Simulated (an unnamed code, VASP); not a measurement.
# HfTe2: VASP beside the unnamed code

One calculation is typed for both programs; each brings its own data sets. How far apart do they land? The cell is taken from a series of runs on this material, whose earlier steps may have relaxed, scaled, displaced or heated it; both programs get it as it stands.

Calculated with the unnamed code; plane waves, with VASP 6.6.1 beside it; LDA.

### 1. Set-up

The cell holds 3 atoms: 1 Hf and 2 Te. Cell: a = 3.802 Å, b = 3.888 Å, c = 31.000 Å, α = 90.0°, β = 90.0°, γ = 119.3°. Vacuum lies along c.

As a file:

```cif
data_structure
_symmetry_space_group_name_H-M 'P 1'
_symmetry_Int_Tables_number 1
_cell_length_a 3.8019
_cell_length_b 3.8878
_cell_length_c 31.0000
_cell_angle_alpha 90.000
_cell_angle_beta 90.000
_cell_angle_gamma 119.272
_cell_volume 399.70
loop_
_atom_site_label
_atom_site_type_symbol
_atom_site_fract_x
_atom_site_fract_y
_atom_site_fract_z
_atom_site_occupancy
Hf1 Hf 0.33547 0.67094 0.32258 1
Te2 Te 0.66560 0.33120 0.38110 1
Te3 Te 0.66560 0.33120 0.26406 1
```

### 2. The unnamed code: zone-centre phonons, LDA

The unnamed code runs on its PAW soft_1 files.

Second derivatives magnify differences that forces hide, and they need a tight electronic threshold.

File input.yaml:

```yaml
crystal:
  lattice:
    - [3.8019208911, 0.0, 0.0]
    - [-1.9009604455, 3.3913368772, 0.0]
    - [0.0, 0.0, 31.0]
  atoms:
    - { symbol: Hf, position: [0.3354688531, 0.6709377062, 0.3225806452] }
    - { symbol: Te, position: [0.6655989067, 0.3311978135, 0.3811008256] }
    - { symbol: Te, position: [0.6655989067, 0.3311978135, 0.2640604648] }
  periodic: [true, true, false]
kpoints:
  mp_grid: { grid: [12, 12, 1] }
hamiltonian:
  xc: lda
  pseudopotentials: { kind: paw, paw: { folder: soft_1 }, xc_functional: pbe }
scf:
  occupations: { method: gaussian, width: 0.02 }
output:
  eigenvalues: true
phonons:
  method: dfpt
```

Launch:

```console
$ dft run input.yaml --threads 4 --pin off --max-ram 16384MiB --backend cpu --events-out ev --progress --plain --runs-dir out
```

Numbers of over 12 decimals in the logs are rounded to 6 here.

What it wrote:

```text
Warning: crystal.symmetry: narrowed to the stabiliser of the run's FFT grids — unitary ops 4 → 2. A phonons.method: dfpt run fills in the rows of the dynamical matrix that it does not solve by its symmetry operations, which is exact only for operations that map its FFT grids onto themselves: filled in by any other, the frequencies could depend on the order in which like atoms are typed, or, by more than the grids' own error, on where the crystal sits among the grids' points. Excluded: 2 operations. The run can therefore solve more perturbations, solve them on more k-points, or both, and cost more. [rest of the remark cut]
Engine: dft, aarch64-unknown-linux-gnu
Pseudopotentials: kind: paw
Pseudopotential: Hf, paw, valence charge 26, recommended cutoff 420 eV (normal), soft_1/Hf.paw
Pseudopotential: Te, paw, valence charge 16, recommended cutoff 420 eV (normal), soft_1/Te.paw
Functional definition: SPW92
  exchange = slater_x
  correlation = pw_c
Crystal: 3 atoms, lattice volume = 399.701 Å³
Basis set: ecut = 420 eV, 7819 PW (Γ), exchange–correlation on 54×54×432 points (8 copies of the dense FFT grid, shifted against one another)
Bands: 35, of which v1, the nominal top of the filled ones, is band 29 counted from 1 (28 counted from 0)
Symmetry: 4 space group operations
k-points: 43 of 144 (irreducible under 2 space group operations, time reversal used)
Non-local potential: Hf, projectors of the file, l = 0: 3, l = 1: 2, l = 2: 2, l = 3: 3
Non-local potential: Te, projectors of the file, l = 0: 2, l = 1: 2, l = 2: 2, l = 3: 1
PAW form: soft (Blöchl's): semilocal exchange-correlation on the pseudo side does not see the compensation charge
PAW frozen core: Hf, regenerated for the run's functional, and the local potential with it (the file was generated under x = pbe(κ = 0.804, μ = 0.219515), c = pbe(β = 0.066725))
PAW frozen core: Te, regenerated for the run's functional, and the local potential with it (the file was generated under x = pbe(κ = 0.804, μ = 0.219515), c = pbe(β = 0.066725))
PAW one-centre angular grid: Hf, 590 points (default); XC on 64 Gauss nodes
PAW one-centre angular grid: Te, 590 points (default); XC on 64 Gauss nodes
Initial density: superposition of atomic densities (neutral atoms: chi_scale 0, normalization atom)
Initial wavefunctions: pseudopotential atomic-orbital guess
Functional: x = slater, c = lda
iter 1 solved again at ethr=1.98e-3 eV; its pass at ethr=3.10e-3 eV (dr2=1.15e0 eV) is discarded
SCF iter   1: F=—  HF=-29134.190552 eV  |F-HF|=—  |Δ(HF+E_count)|=         —  Δρ=1.41e-2  dr2=1.15e0  ethr=1.98e-3  ⟨swp⟩=1.6  Hψ=11878  notcnv=0
preconditioner: auto → Resta (q_TF=auto, 1.978 Å⁻¹)  ε∞=1.8  [insulator: Δε(μ)=0.384 eV  Ē_g=11.105 eV  σ=0.020 eV  W_gap=1.00  n_scr=52 (ndim 8)  ℏωp=10.2 eV  f_vac=0.751  D(μ)=0.00/eV (n_scr^D=0)  ε∞_Penn≈1.8  vacuum switching on, ρ_ref=8.9e-3 e/Å³]
SCF iter   2: F=—  HF=-29133.867473 eV  |F-HF|=—  |Δ(HF+E_count)|=   3.23e-1  Δρ=6.26e-3  dr2=1.90e-1  ethr=1.98e-3  ⟨swp⟩=3.9  Hψ=2686  notcnv=0
SCF iter   3: F=—  HF=-29133.865012 eV  |F-HF|=—  |Δ(HF+E_count)|=   2.46e-3  Δρ=3.84e-3  dr2=2.37e-1  ethr=3.28e-4  ⟨swp⟩=5.5  Hψ=4151  notcnv=0  defer=4
SCF iter   4: F=—  HF=-29133.827342 eV  |F-HF|=—  |Δ(HF+E_count)|=   3.77e-2  Δρ=1.49e-3  dr2=9.31e-3  ethr=3.28e-4  ⟨swp⟩=4.3  Hψ=2764  notcnv=0  defer=21
SCF iter   5: F=—  HF=-29133.826658 eV  |F-HF|=—  |Δ(HF+E_count)|=   6.84e-4  Δρ=3.93e-4  dr2=3.49e-4  ethr=1.60e-5  ⟨swp⟩=3.4  Hψ=3588  notcnv=0  defer=46
SCF iter   6: F=—  HF=-29133.826653 eV  |F-HF|=—  |Δ(HF+E_count)|=   4.95e-6  Δρ=1.17e-4  dr2=2.86e-5  ethr=6.02e-7  ⟨swp⟩=3.4  Hψ=3380  notcnv=0  defer=46
SCF iter   7: F=—  HF=-29133.826655 eV  |F-HF|=—  |Δ(HF+E_count)|=   1.71e-6  Δρ=3.58e-5  dr2=4.42e-6  ethr=4.93e-8  ⟨swp⟩=3.4  Hψ=3472  notcnv=0  defer=46
SCF iter   8: F=—  HF=-29133.826730 eV  |F-HF|=—  |Δ(HF+E_count)|=   7.48e-5  Δρ=1.00e-5  dr2=3.53e-7  ethr=7.62e-9  ⟨swp⟩=2.9  Hψ=3267  notcnv=0  defer=46
SCF iter   9: F=—  HF=-29133.826730 eV  |F-HF|=—  |Δ(HF+E_count)|=   2.74e-8  Δρ=4.64e-6  dr2=5.82e-8  ethr=6.08e-10  ⟨swp⟩=3.0  Hψ=3404  notcnv=0  defer=46
SCF iter  10: F=—  HF=-29133.826730 eV  |F-HF|=—  |Δ(HF+E_count)|=   1.03e-8  Δρ=1.79e-6  dr2=8.54e-9  ethr=1.00e-10  ⟨swp⟩=3.0  Hψ=3093  notcnv=0  defer=46
SCF iter  11: F=—  HF=-29133.826730 eV  |F-HF|=—  |Δ(HF+E_count)|=   1.98e-9  Δρ=9.03e-8  dr2=2.41e-11  ethr=1.47e-11  ⟨swp⟩=2.8  Hψ=2800  notcnv=0  defer=46
SCF iter  12: F=—  HF=-29133.826730 eV  |F-HF|=—  |Δ(HF+E_count)|=  1.09e-10  Δρ=2.37e-8  dr2=8.55e-12  ethr=1.00e-12  ⟨swp⟩=18.6  Hψ=12640  notcnv=0
SCF iter  13: F=—  HF=-29133.826730 eV  |F-HF|=—  |Δ(HF+E_count)|=  2.18e-11  Δρ=3.18e-8  dr2=2.56e-11  ethr=1.00e-12  ⟨swp⟩=8.1  Hψ=7574  notcnv=0
SCF iter  14: F=-29133.826730 eV  HF=-29133.826730 eV  |F-HF|=0.00e0  |Δ(HF+E_count)|=  7.28e-12  Δρ=7.19e-9  dr2=2.75e-13  ethr=1.00e-12  ⟨swp⟩=7.0  Hψ=7488  notcnv=0
SCF 1 converged in 14 iterations: F = -29133.826730 eV  dr2 = 2.75e-13
  greatest PAW one-centre occupation: 0.999 electrons in one spin orbital (limit 2), on the Te atom at site 2 (counted from 0), in its partial waves of l = 2
DFPT response loops at Γ: preconditioner auto → none (partly filled bands, converged f_vac=0.756); β = 0.50; Broyden in place of MSR1
SCF converged after 14 iterations
Free energy (F): -29133.826730 eV
Harris-Foulkes:  -29133.826730 eV  (|F-HF|=0.00e0)
Internal energy: -29133.826730 eV  (E = F + TS)
E sigma→0 (E₀):  -29133.826730 eV
Entropy (-TS):   -0.000000 eV (-0.000 meV/atom)
Fermi energy:    -5.541805 eV
--- Per-component energies (eV) ---
  E_band       = -1587.588421
  E_kinetic    = 755.207543
  E_local      = -154472.751160  (includes V_loc(G=0)·N_el)
  E_nonlocal   = 217.922608
  E_hartree    = 76618.777497
  E_xc         = -507.145964
  E_vxc        = -458.657586  (∫ρ·V_xc dr)
  E_paw        = -16494.220938  (= ΣΔE_a)
  E_vpaw       = -866.865134  (= ΣTr[D̂ρ^β])
  E_aug_tail   = 0.000260  (compensation charges beyond the density's cutoff)
  E_ewald      = 64744.569053
  E_core_change = 3.814372  (= ΣΔE_core)
  E_smearing   = -0.000000  (= −TS)
  E_closure    = 0.000000  (closes the sum)
  Σ components = -29133.826730   (vs F -29133.826730, Δ=0.00e0)
--- Band table (eV; the first three rows and the last of 43) ---
  k-point 0: bands = [... 25 lower, -6.5701, -6.4605, -5.8225, -5.5908, -4.2915, -2.2756, -2.2328, -2.2179, ... 2 higher]
  k-point 1: bands = [... 25 lower, -6.6099, -6.5201, -5.8912, -5.7281, -4.3677, -2.4887, -2.3916, -2.0539, ... 2 higher]
  k-point 2: bands = [... 25 lower, -7.0488, -6.3848, -6.0608, -6.0488, -4.6428, -2.7173, -2.4213, -2.2374, ... 2 higher]
  k-point 42: bands = [... 25 lower, -8.3021, -7.6679, -7.5999, -6.1936, -4.8754, -2.7296, -2.2396, -1.9303, ... 2 higher]
--- Phonons (Γ-DFPT): 9 representative perturbations + reference, on 43 of 144 k-points (Σ response iterations 37) ---
  ASR residual: 1.899e-4 → 0.000e0 eV/Å²; symmetrization residual: 1.492e-5 eV/Å²
  The last average, over the group as it would stand without the narrowing to the FFT grids, took up to 5.849e-6 eV/Å² of the zone centre's force constants
  ASR residual per site (eV/Å²): 1.90e-4 1.42e-4 1.26e-4
  Γ frequencies (cm⁻¹): 0.00 0.00 0.00 51.35 58.82 121.69 133.24 159.16 177.25
  non-analytic LO–TO correction: not included (Born effective charges unavailable; polar crystals: no LO–TO splitting at Γ)
```

The job ended after 3 min (4 threads of Arm Neoverse V2, shared host; peak memory 2 GiB).

The column dr2 measures how far the density is from self-consistency, as an energy; F and HF (Harris–Foulkes) agree once it is small.

(Part 1 of 3 ends here.)

[Lines on the potential files, build, host, timing and source positions are cut from VASP's logs without a mark.]

[Logs are printed without paths, hosts, clocks, repeated set-up lines and the standing remarks that a program may print on its own settings, such as how far it seeks lower states.]

[Hosts, paths, dates, database ids (printed as entryN), source tags and the programs' standing remarks are cut or masked in the printed files.]

[VASP runs that did not converge can be left out without a line of their own.]
